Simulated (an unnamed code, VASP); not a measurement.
# MoSeS in two plane-wave programs

One calculation is typed for both programs; each brings its own data sets. How far apart do they land? The cell is taken from a series of runs on this material, whose earlier steps may have relaxed, scaled, displaced or heated it; both programs get it as it stands.

Calculated with the unnamed code; plane waves, with VASP 6.6.1 beside it; PBEsol.

## 1. The starting structure

The cell holds 3 atoms: 1 Mo, 1 S and 1 Se. Its edges and angles: a = 3.107 Å, b = 3.179 Å, c = 30.400 Å, α = 90.0°, β = 90.0°, γ = 119.3°. Vacuum lies along c.

## 2. VASP: zone-centre phonons, PBEsol, pair 1

Second derivatives magnify differences that forces hide, and they need a tight electronic threshold.

Lines of VASP's logs that name or quote its potential files are left out.

INCAR

```
SYSTEM = MoSeS
PREC = Accurate
ENCUT = 500
EDIFF = 1E-08
NELM = 120
ISMEAR = 0
SIGMA = 0.01
LREAL = .FALSE.
ALGO = Normal
GGA = PS
NBANDS = 19
LASPH = .TRUE.
LORBIT = 11
LWAVE = .FALSE.
LCHARG = .FALSE.
ISIF = 2
LDIPOL = .TRUE.
IDIPOL = 3
DIPOL = 0.5 0.5 0.328
LVHAR = .TRUE.
IBRION = 8
GGA_COMPAT = .FALSE.
EFERMI = MIDGAP
NELMDL = -8
KPAR = 2
```

POSCAR

```
MoSeS
1.0
    3.1070149424      0.0000000000      0.0000000000
   -1.5535074712      2.7739730620      0.0000000000
    0.0000000000      0.0000000000     30.4000000000
Mo S Se
1 1 1
Direct
    0.3346168582      0.6692337163      0.3297633829
    0.6659380930      0.3318761860      0.3804580076
    0.6661117155      0.3322234310      0.2733312411
```

KPOINTS

```
Automatic mesh
0
Gamma
12 12 1
0 0 0
```

Potentials, in the order of the species: Mo_sv, S and Se (PBE family, release 64).

On the command line:

```sh
$ mpirun -np 2 vasp_std
```

Numbers of over 12 decimals in the logs are rounded to 6 here.

The program printed:

```text
[banner, memory and clock lines left out]
running    2 mpi-ranks, on    1 nodes
 distrk:  each k-point on    1 cores,    2 groups
 distr:  one band on    1 cores,    1 groups

 POSCAR found type information on POSCAR MoS Se
 POSCAR found :  3 types and       3 ions
|                                                                             |
|               ----> ADVICE to this user running VASP <----                  |
|                                                                             |
|     You enforced a specific xc type in the INCAR file but a different       |
|     [... a line on the potential file left out ...]
|     I HOPE YOU KNOW WHAT YOU ARE DOING!                                     |
|                                                                             |

 LDA part: xc-table for (Slater+PW92), standard interpolation
 POSCAR, INCAR and KPOINTS ok, starting setup
 FFT: planning ... GRIDC
 FFT: planning ... GRID_SOFT
 FFT: planning ... GRID
 WAVECAR not read
 entering main loop
       N       E                     dE             d eps       ncg     rms          rms(c)
DAV:   1     0.149523244354E+03    0.14952E+03   -0.12581E+04  2314   0.993E+02
DAV:   2    -0.109845566595E+02   -0.16051E+03   -0.15719E+03  2295   0.212E+02
DAV:   3    -0.235409646824E+02   -0.12556E+02   -0.12502E+02  2281   0.558E+01
DAV:   4    -0.236841478274E+02   -0.14318E+00   -0.14283E+00  2155   0.662E+00
DAV:   5    -0.236867472556E+02   -0.25994E-02   -0.25991E-02  2144   0.860E-01
DAV:   6    -0.236868404621E+02   -0.93207E-04   -0.93205E-04  2183   0.150E-01
DAV:   7    -0.236868446933E+02   -0.42312E-05   -0.42311E-05  2174   0.281E-02
DAV:   8    -0.236868448895E+02   -0.19622E-06   -0.19613E-06  2216   0.567E-03    0.234E+01
DAV:   9    -0.227837292509E+02    0.90312E+00   -0.77389E+00  1803   0.180E+01    0.756E+00
DAV:  10    -0.226660173510E+02    0.11771E+00   -0.46346E+00  1761   0.121E+01    0.571E+00
DAV:  11    -0.224524297529E+02    0.21359E+00   -0.12533E+00  1774   0.664E+00    0.127E+00
DAV:  12    -0.224476571214E+02    0.47726E-02   -0.58705E-02  2025   0.156E+00    0.674E-01
DAV:  13    -0.224451149677E+02    0.25422E-02   -0.11823E-02  1994   0.784E-01    0.284E-01
DAV:  14    -0.224449315661E+02    0.18340E-03   -0.28060E-03  1925   0.330E-01    0.705E-02
[...]
DAV:  24    -0.224456663743E+02   -0.95108E-05   -0.31050E-07  1731   0.154E-03    0.359E-04
DAV:  25    -0.224456695540E+02   -0.31797E-05   -0.72159E-08  1867   0.696E-04    0.144E-04
DAV:  26    -0.224456714237E+02   -0.18697E-05   -0.32166E-08  1695   0.418E-04    0.168E-04
DAV:  27    -0.224456723361E+02   -0.91233E-06   -0.10749E-08  1694   0.275E-04    0.102E-04
DAV:  28    -0.224456726404E+02   -0.30433E-06   -0.11079E-09  1542   0.178E-04    0.810E-05
DAV:  29    -0.224456727197E+02   -0.79343E-07    0.43729E-10  1258   0.631E-05    0.431E-05
DAV:  30    -0.224456727421E+02   -0.22331E-07    0.69828E-10  1169   0.305E-05    0.180E-05
DAV:  31    -0.224456727489E+02   -0.68749E-08    0.72645E-10  1080   0.249E-05
   1 F= -.22445673E+02 E0= -.22445673E+02  d E =0.000000E+00
 Linear response reoptimize wavefunctions to high precision
DAV:   1    -0.224456727502E+02   -0.12960E-08    0.75838E-10  1265   0.127E-05
DAV:   2    -0.224456727502E+02    0.32742E-10    0.77093E-10  1147   0.418E-06
 Linear response DOF=           9
 Linear response progress:
  Degree of freedom:   1/  9
       N       E                     dE             d eps       ncg     rms          rms(c)
RMM:   1    -0.763844507291E+00   -0.76384E+00    0.38354E+00  3042   0.207E+01
RMM:   2    -0.560301051834E+00    0.20354E+00   -0.29084E-01  4216   0.367E+00    0.181E-01
RMM:   3    -0.559369559219E+00    0.93149E-03   -0.74323E-03  5695   0.567E-01    0.969E-02
RMM:   4    -0.558263389961E+00    0.11062E-02   -0.70207E-04  6539   0.185E-01    0.347E-02
RMM:   5    -0.558110135502E+00    0.15325E-03   -0.10609E-04  6764   0.564E-02    0.647E-03
RMM:   6    -0.558184711191E+00   -0.74576E-04   -0.92567E-05  6203   0.193E-02    0.213E-03
[...]
RMM:  10    -0.908612664786E-01    0.23346E-06   -0.29474E-09  5137   0.767E-05    0.149E-05
RMM:  11    -0.908613630599E-01   -0.96581E-07   -0.89882E-09  5123   0.503E-05    0.602E-06
RMM:  12    -0.908614151135E-01   -0.52054E-07   -0.16853E-09  5391   0.430E-05    0.241E-06
RMM:  13    -0.908614181711E-01   -0.30577E-08   -0.11234E-08  5134   0.390E-05    0.767E-07
 first order change of Fermi-energy  -0.25149E-03
 force on displaced ion       2 direction 1 : -10.300  -0.001   0.000
 Linear response progress:
  Degree of freedom:   5/  9
       N       E                     dE             d eps       ncg     rms          rms(c)
RMM:   1    -0.106689586446E+00   -0.10669E+00   -0.12818E-01  4023   0.174E+00
RMM:   2    -0.915972469323E-01    0.15092E-01   -0.12181E-02  2720   0.551E-01    0.128E-01
RMM:   3    -0.919575215872E-01   -0.36027E-03   -0.46702E-04  2771   0.124E-01    0.736E-02
RMM:   4    -0.922091417002E-01   -0.25162E-03   -0.72702E-05  2846   0.502E-02    0.150E-02
RMM:   5    -0.921932646982E-01    0.15877E-04   -0.63885E-06  2781   0.146E-02    0.918E-03
RMM:   6    -0.921759538236E-01    0.17311E-04   -0.15318E-06  2642   0.789E-03    0.336E-03
RMM:   7    -0.921704912489E-01    0.54626E-05   -0.22158E-07  3033   0.283E-03    0.156E-03
[...]
RMM:   7    -0.148325898251E+00   -0.12991E-03   -0.22826E-05  3022   0.196E-02    0.998E-03
RMM:   8    -0.148452059085E+00   -0.12616E-03   -0.51476E-06  2722   0.906E-03    0.279E-03
RMM:   9    -0.148473104338E+00   -0.21045E-04   -0.12829E-06  2664   0.357E-03    0.224E-03
RMM:  10    -0.148567860861E+00   -0.94757E-04   -0.38178E-06  2771   0.542E-03    0.113E-03
RMM:  11    -0.148579981446E+00   -0.12121E-04   -0.97421E-07  2775   0.157E-03    0.511E-04
RMM:  12    -0.148596228837E+00   -0.16247E-04   -0.97144E-07  2877   0.168E-03    0.330E-04
RMM:  13    -0.148599907405E+00   -0.36786E-05   -0.73629E-07  2999   0.114E-03    0.226E-04
RMM:  14    -0.148602470108E+00   -0.25627E-05   -0.80133E-07  2928   0.721E-04    0.113E-04
[...]
RMM:  19    -0.148597120474E+00    0.41843E-06    0.25207E-08  3050   0.746E-05    0.317E-06
RMM:  20    -0.148597049209E+00    0.71265E-07    0.19596E-08  2894   0.549E-05    0.172E-06
RMM:  21    -0.148597064236E+00   -0.15027E-07   -0.61556E-09  2849   0.489E-05    0.787E-07
RMM:  22    -0.148597097241E+00   -0.33005E-07    0.90430E-10  2792   0.454E-05    0.743E-07
RMM:  23    -0.148597157860E+00   -0.60619E-07   -0.46210E-09  2801   0.449E-05    0.430E-07
RMM:  24    -0.148597202374E+00   -0.44514E-07   -0.11853E-08  2788   0.443E-05    0.372E-07
RMM:  25    -0.148597228113E+00   -0.25739E-07    0.20980E-09  2678   0.440E-05    0.152E-07
RMM:  26    -0.148597234328E+00   -0.62144E-08    0.40087E-09  2546   0.438E-05    0.103E-07
 first order change of Fermi-energy   0.17329E+00
 force on displaced ion       2 direction 3 :   0.000   0.455 -10.169
 Linear response progress:
  Degree of freedom:   7/  9
       N       E                     dE             d eps       ncg     rms          rms(c)
RMM:   1    -0.722411643354E-01   -0.72241E-01   -0.23890E-02  6907   0.123E+00
RMM:   2    -0.662341082591E-01    0.60071E-02   -0.67366E-03  4692   0.362E-01    0.857E-02
RMM:   3    -0.663798619103E-01   -0.14575E-03   -0.55052E-04  4928   0.756E-02    0.513E-02
RMM:   4    -0.665325414148E-01   -0.15268E-03   -0.65844E-05  4907   0.406E-02    0.620E-03
RMM:   5    -0.665128839905E-01    0.19657E-04   -0.49445E-06  5179   0.918E-03    0.215E-03
RMM:   6    -0.665085105567E-01    0.43734E-05   -0.26936E-07  5381   0.283E-03    0.641E-04
RMM:   7    -0.665104511455E-01   -0.19406E-05   -0.58138E-10  5195   0.611E-04    0.114E-04
RMM:   8    -0.665108416228E-01   -0.39048E-06   -0.36438E-08  5527   0.169E-04    0.371E-05
RMM:   9    -0.665108915033E-01   -0.49880E-07    0.88904E-09  5352   0.564E-05    0.121E-05
RMM:  10    -0.665108973577E-01   -0.58544E-08   -0.10062E-08  5229   0.303E-05    0.504E-06
 first order change of Fermi-energy  -0.95875E-04
 force on displaced ion       3 direction 1 :  -8.982  -0.002  -0.001
 Linear response progress:
  Degree of freedom:   8/  9
       N       E                     dE             d eps       ncg     rms          rms(c)
RMM:   1    -0.737753461352E-01   -0.73775E-01   -0.23337E-02  3975   0.124E+00
RMM:   2    -0.675002087171E-01    0.62751E-02   -0.67697E-03  2705   0.366E-01    0.867E-02
RMM:   3    -0.676483938940E-01   -0.14819E-03   -0.56924E-04  2862   0.765E-02    0.522E-02
RMM:   4    -0.678086377946E-01   -0.16024E-03   -0.61409E-05  2854   0.421E-02    0.839E-03
RMM:   5    -0.677951565401E-01    0.13481E-04   -0.75189E-06  2789   0.113E-02    0.467E-03
RMM:   6    -0.677817152031E-01    0.13441E-04   -0.89896E-07  2869   0.558E-03    0.115E-03
RMM:   7    -0.677813733056E-01    0.34190E-06   -0.85282E-08  3122   0.137E-03    0.485E-04
RMM:   8    -0.677828833570E-01   -0.15101E-05   -0.17362E-08  3049   0.425E-04    0.181E-04
RMM:   9    -0.677833277614E-01   -0.44440E-06    0.14022E-08  3026   0.176E-04    0.372E-05
RMM:  10    -0.677832832074E-01    0.44554E-07    0.36663E-09  3058   0.597E-05    0.147E-05
RMM:  11    -0.677832596142E-01    0.23593E-07   -0.57121E-10  3018   0.347E-05    0.487E-06
RMM:  12    -0.677832629322E-01   -0.33181E-08    0.27901E-09  3008   0.234E-05    0.185E-06
 first order change of Fermi-energy   0.31670E+00
 force on displaced ion       3 direction 2 :   0.000  -8.754  -0.372
 Linear response progress:
  Degree of freedom:   9/  9
       N       E                     dE             d eps       ncg     rms          rms(c)
RMM:   1    -0.166919413171E+00   -0.16692E+00   -0.10515E-01  4220   0.192E+00
RMM:   2    -0.131445910792E+00    0.35474E-01   -0.19952E-02  2816   0.660E-01    0.345E-01
RMM:   3    -0.127334520988E+00    0.41114E-02   -0.21109E-02  2903   0.446E-01    0.265E-01
RMM:   4    -0.125058904900E+00    0.22756E-02   -0.14100E-03  2537   0.163E-01    0.168E-01
RMM:   5    -0.125248416046E+00   -0.18951E-03   -0.77667E-04  2574   0.137E-01    0.694E-02
RMM:   6    -0.125244995183E+00    0.34209E-05   -0.14647E-04  2536   0.725E-02    0.262E-02
RMM:   7    -0.125376466655E+00   -0.13147E-03   -0.15599E-05  2795   0.199E-02    0.858E-03
RMM:   8    -0.125465347435E+00   -0.88881E-04   -0.30682E-06  2849   0.892E-03    0.407E-03
RMM:   9    -0.125535185272E+00   -0.69838E-04   -0.23629E-06  2610   0.583E-03    0.253E-03
RMM:  10    -0.125597091236E+00   -0.61906E-04   -0.19943E-06  2731   0.415E-03    0.810E-04
RMM:  11    -0.125624070596E+00   -0.26979E-04   -0.99763E-07  2847   0.231E-03    0.434E-04
RMM:  12    -0.125633065618E+00   -0.89950E-05   -0.45686E-07  2917   0.143E-03    0.396E-04
RMM:  13    -0.125641356152E+00   -0.82905E-05   -0.45707E-07  2958   0.124E-03    0.186E-04
RMM:  14    -0.125640459453E+00    0.89670E-06   -0.11835E-07  3012   0.603E-04    0.129E-04
[...]
RMM:  20    -0.125636163108E+00    0.14100E-06    0.12950E-09  3026   0.424E-05    0.371E-06
RMM:  21    -0.125636190465E+00   -0.27357E-07    0.97169E-09  2860   0.250E-05    0.152E-06
RMM:  22    -0.125636227915E+00   -0.37450E-07   -0.18209E-08  2874   0.230E-05    0.117E-06
RMM:  23    -0.125636294066E+00   -0.66151E-07   -0.20167E-08  2778   0.217E-05    0.777E-07
RMM:  24    -0.125636347521E+00   -0.53455E-07   -0.10410E-08  2799   0.208E-05    0.504E-07
RMM:  25    -0.125636379849E+00   -0.32328E-07   -0.15117E-08  2755   0.200E-05    0.233E-07
RMM:  26    -0.125636391059E+00   -0.11209E-07   -0.33696E-08  2531   0.196E-05    0.188E-07
RMM:  27    -0.125636396259E+00   -0.52007E-08   -0.22922E-08  2511   0.196E-05    0.153E-07
 first order change of Fermi-energy   0.47346E+00
 force on displaced ion       3 direction 3 :   0.000  -0.376  -8.807
 Linear response finished
```

Hardware: 2 MPI ranks of Intel Xeon Platinum 8488C (Sapphire Rapids), shared host.

From OUTCAR (step 2):

```text
ion  position               nearest neighbor table
   1  0.335  0.669  0.330-   2 2.38   2 2.38   2 2.40   3 2.50   3 2.50   3 2.52
   2  0.666  0.332  0.380-   1 2.38   1 2.38   1 2.40
   3  0.666  0.332  0.273-   1 2.50   1 2.50   1 2.52

  LATTYP: Found a base centered orthorhombic cell.
 ALAT       =     3.1070149424
 B/A-ratio  =     1.7856193893
 C/A-ratio  =     9.7843108461

 Subroutine GETGRP returns: Found  2 space group operations
 (whereof  2 operations were pure point group operations)

The static configuration has the point symmetry C_1h.

 Found     43 irreducible k-points:

   k-points           NKPTS =     43   k-points in BZ     NKDIM =     43   number of bands    NBANDS=     19

   dimension x,y,z NGX =    24 NGY =   24 NGZ =  224
   dimension x,y,z NGXF=    48 NGYF=   48 NGZF=  448

   ENCUT  =  500.0 eV  36.75 Ry    6.06 a.u.   5.66  5.80 55.43*2*pi/ulx,y,z

   NELECT =      26.0000    total number of electrons

 k-points in reciprocal lattice and weights: Automatic mesh
   0.00000000  0.00000000  0.00000000       0.007
   0.08333333 -0.00000000  0.00000000       0.028
   0.16666667 -0.00000000  0.00000000       0.028
   0.25000000 -0.00000000  0.00000000       0.028
   0.33333333 -0.00000000  0.00000000       0.028
   0.41666667 -0.00000000  0.00000000       0.028
   0.50000000 -0.00000000  0.00000000       0.014
   0.00000000  0.08333333  0.00000000       0.014
   0.08333333  0.08333333  0.00000000       0.028
[...]
0.16666667  0.41666667  0.00000000       0.014
   0.00000000  0.50000000  0.00000000       0.007

 dipolmoment           0.000000      0.000000      0.034098 electrons x Angstroem

 average (electrostatic) potential at core
       1 -84.1776       2 -94.2338       3 -60.9335

  Total        2.4415909      0.5092060      0.0754890      0.0000000      0.0031992      0.0000000
  in kB       14.9301551      3.1137588      0.4616101      0.0000000      0.0195631      0.0000000
  external PRESSURE =       6.1685080 kB  Pullay stress =       0.0000000 kB

  energy-cutoff  :      500.00
  volume of cell :      262.01
      direct lattice vectors                 reciprocal lattice vectors
     3.107014942  0.000000000  0.000000000     0.321852330  0.180246884  0.000000000
    -1.553507471  2.773973062  0.000000000     0.000000000  0.360493767  0.000000000
     0.000000000  0.000000000 30.400000000     0.000000000  0.000000000  0.032894737

 POSITION                                       TOTAL-FORCE (eV/Angst)
 -----------------------------------------------------------------------------------
      0.00000      1.85644     10.02481         0.000000      0.001107      0.045822
      1.55351      0.92062     11.56592         0.000000      0.000349      0.003853
      1.55351      0.92158      8.30927         0.000000     -0.001456     -0.049675
 -----------------------------------------------------------------------------------
    total drift:                               -0.000000      0.000254     -0.000284

 Eigenvectors and eigenvalues of the dynamical matrix
 ----------------------------------------------------

   1 f  =   14.349091 THz    90.157999 2PiTHz  478.634161 cm-1    59.343046 meV
             X         Y         Z           dx          dy          dz
      0.000000  1.856436 10.024807    -0.000000   -0.014729    0.875712
      1.553507  0.920616 11.565923     0.000000    0.032527   -0.470580
      1.553507  0.921579  8.309270     0.000000   -0.004525   -0.101922

   2 f  =   10.882903 THz    68.379299 2PiTHz  363.014585 cm-1    45.008052 meV
             X         Y         Z           dx          dy          dz
      0.000000  1.856436 10.024807     0.622327    0.000000    0.000000
      1.553507  0.920616 11.565923    -0.755697   -0.000000    0.000000
      1.553507  0.921579  8.309270    -0.204037   -0.000000   -0.000000

   3 f  =   10.705599 THz    67.265260 2PiTHz  357.100333 cm-1    44.274779 meV
             X         Y         Z           dx          dy          dz
      0.000000  1.856436 10.024807    -0.000000    0.619075    0.058932
      1.553507  0.920616 11.565923     0.000000   -0.751645    0.053951
      1.553507  0.921579  8.309270     0.000000   -0.203507   -0.063055

   4 f  =    9.410488 THz    59.127843 2PiTHz  313.900106 cm-1    38.918635 meV
             X         Y         Z           dx          dy          dz
      0.000000  1.856436 10.024807    -0.000000   -0.054981    0.282118
      1.553507  0.920616 11.565923     0.000000    0.079020    0.677664
      1.553507  0.921579  8.309270    -0.000000    0.010504   -0.672163

   5 f  =    6.298339 THz    39.573634 2PiTHz  210.089991 cm-1    26.047827 meV
             X         Y         Z           dx          dy          dz
      0.000000  1.856436 10.024807    -0.386655    0.000000   -0.000000
      1.553507  0.920616 11.565923    -0.523424    0.000000   -0.000000
      1.553507  0.921579  8.309270     0.759293   -0.000000   -0.000000

   6 f  =    6.222454 THz    39.096833 2PiTHz  207.558731 cm-1    25.733991 meV
             X         Y         Z           dx          dy          dz
      0.000000  1.856436 10.024807    -0.000000   -0.387127    0.021877
      1.553507  0.920616 11.565923    -0.000000   -0.522170    0.009283
      1.553507  0.921579  8.309270     0.000000    0.759543    0.000689

   7 f/i=    0.001661 THz     0.010438 2PiTHz    0.055414 cm-1     0.006870 meV
             X         Y         Z           dx          dy          dz
      0.000000  1.856436 10.024807     0.000000   -0.680909    0.000010
      1.553507  0.920616 11.565923     0.000000   -0.393575    0.000093
      1.553507  0.921579  8.309270     0.000000   -0.617625   -0.000126

   8 f/i=    0.003098 THz     0.019464 2PiTHz    0.103333 cm-1     0.012812 meV
             X         Y         Z           dx          dy          dz
      0.000000  1.856436 10.024807     0.680593    0.000000   -0.000000
      1.553507  0.920616 11.565923     0.393636    0.000000   -0.000000
      1.553507  0.921579  8.309270     0.617935    0.000000    0.000000

   9 f/i=    5.361234 THz    33.685629 2PiTHz  178.831530 cm-1    22.172274 meV
             X         Y         Z           dx          dy          dz
      0.000000  1.856436 10.024807    -0.000000   -0.001039   -0.386765
      1.553507  0.920616 11.565923    -0.000000   -0.012790   -0.562431
      1.553507  0.921579  8.309270    -0.000000    0.009354   -0.730638

 ELASTIC MODULI CONTR FROM IONIC RELAXATION (kBar)
 Direction    XX          YY          ZZ          XY          YZ          ZX
 --------------------------------------------------------------------------------
 XX         -95.1462    -74.5024   -219.7786     -0.0000      5.4912     -0.0000
 YY         -74.5024   -100.9269   -230.4367      0.0000     -0.8080     -0.0000
 ZZ        -219.7786   -230.4367   -601.9410     -0.0000      1.6094     -0.0000
 XY          -0.0000      0.0000     -0.0000    -15.0585     -0.0000      4.7078
 YZ           5.4912     -0.8080      1.6094     -0.0000   -300.1863      0.0000
 ZX          -0.0000     -0.0000     -0.0000      4.7078      0.0000   -267.7256
 --------------------------------------------------------------------------------

 vacuum level on the upper side and lower side of the slab         2.949         2.233
```

This run has no spin polarisation, so a moment on Mo, if there is one, isn't seen. The gap is read on the k-mesh alone, so it is an upper bound where the band edges lie off the mesh. Energies printed during the response cycles are not total energies of the cell. The PAW data sets were made with PBE, which is usual practice but a small mismatch for other functionals.

## Going back: the dipole correction in a response run

The input of VASP's phonon run in step 2 combines linear response (IBRION = 8) with the dipole correction (LDIPOL). VASP doesn't warn of that, but in this version the combination can spoil the modes that move atoms along the normal. The modes show it: a free slab can be moved in any direction at no cost, so three of them must be zero, yet only two lie within 10 cm⁻¹ of zero.

The rerun leaves the dipole correction out. Changes to INCAR:

```diff
-LDIPOL = .TRUE.
-IDIPOL = 3
-DIPOL = 0.5 0.5 0.328
-LVHAR = .TRUE.
-KPAR = 2
+KPAR = 16
```

KPAR shares the k points among the ranks. The runs of the test:

| run | LDIPOL |
| --- | --- |
| first run | on |
| rerun | off |
| finite displacements | on |

The modes in cm⁻¹, with imaginary ones negative and each column sorted, so that a row need not be the same vibration throughout:

| no. | first run | rerun | finite displacements |
| --- | --- | --- | --- |
| 1 | -178.8 | -0.1 | -0.1 |
| 2 | -0.1 | -0.1 | 0.0 |
| 3 | -0.1 | 0.0 | 0.0 |
| 4 | 207.6 | 207.4 | 207.4 |
| 5 | 210.1 | 210.1 | 210.1 |
| 6 | 313.9 | 293.1 | 293.0 |
| 7 | 357.1 | 356.6 | 356.6 |
| 8 | 363.0 | 363.0 | 362.9 |
| 9 | 478.6 | 447.9 | 447.9 |

Finite displacements (IBRION = 6) are an independent check, and do work with the dipole correction. Row by row, the rerun and that check differ by at most 0.1 cm⁻¹. The first run was on 2 MPI ranks of Intel Xeon Platinum 8488C (Sapphire Rapids), shared host. The new runs used another build of VASP 6.6.1, on 16 MPI ranks of AMD EPYC (Zen 4) in a virtual machine, shared host.

Row by row, the first run and the rerun differ most at no. 1 (-178.8 against -0.1 cm⁻¹), no. 6 (313.9 against 293.1 cm⁻¹) and no. 9 (478.6 against 447.9 cm⁻¹). The new values replace the first ones. The other numbers above are still those of the first settings.

(Continued in part 2 of 2.)

[Lines on the potential files, build, host, timing and source positions are cut from VASP's logs without a mark.]

[Logs are printed without paths, hosts, clocks, repeated set-up lines and the standing remarks that a program may print on its own settings, such as how far it seeks lower states.]

[Hosts, paths, dates, database ids (printed as entryN), source tags and the programs' standing remarks are cut or masked in the printed files.]

[VASP runs that did not converge can be left out without a line of their own.]
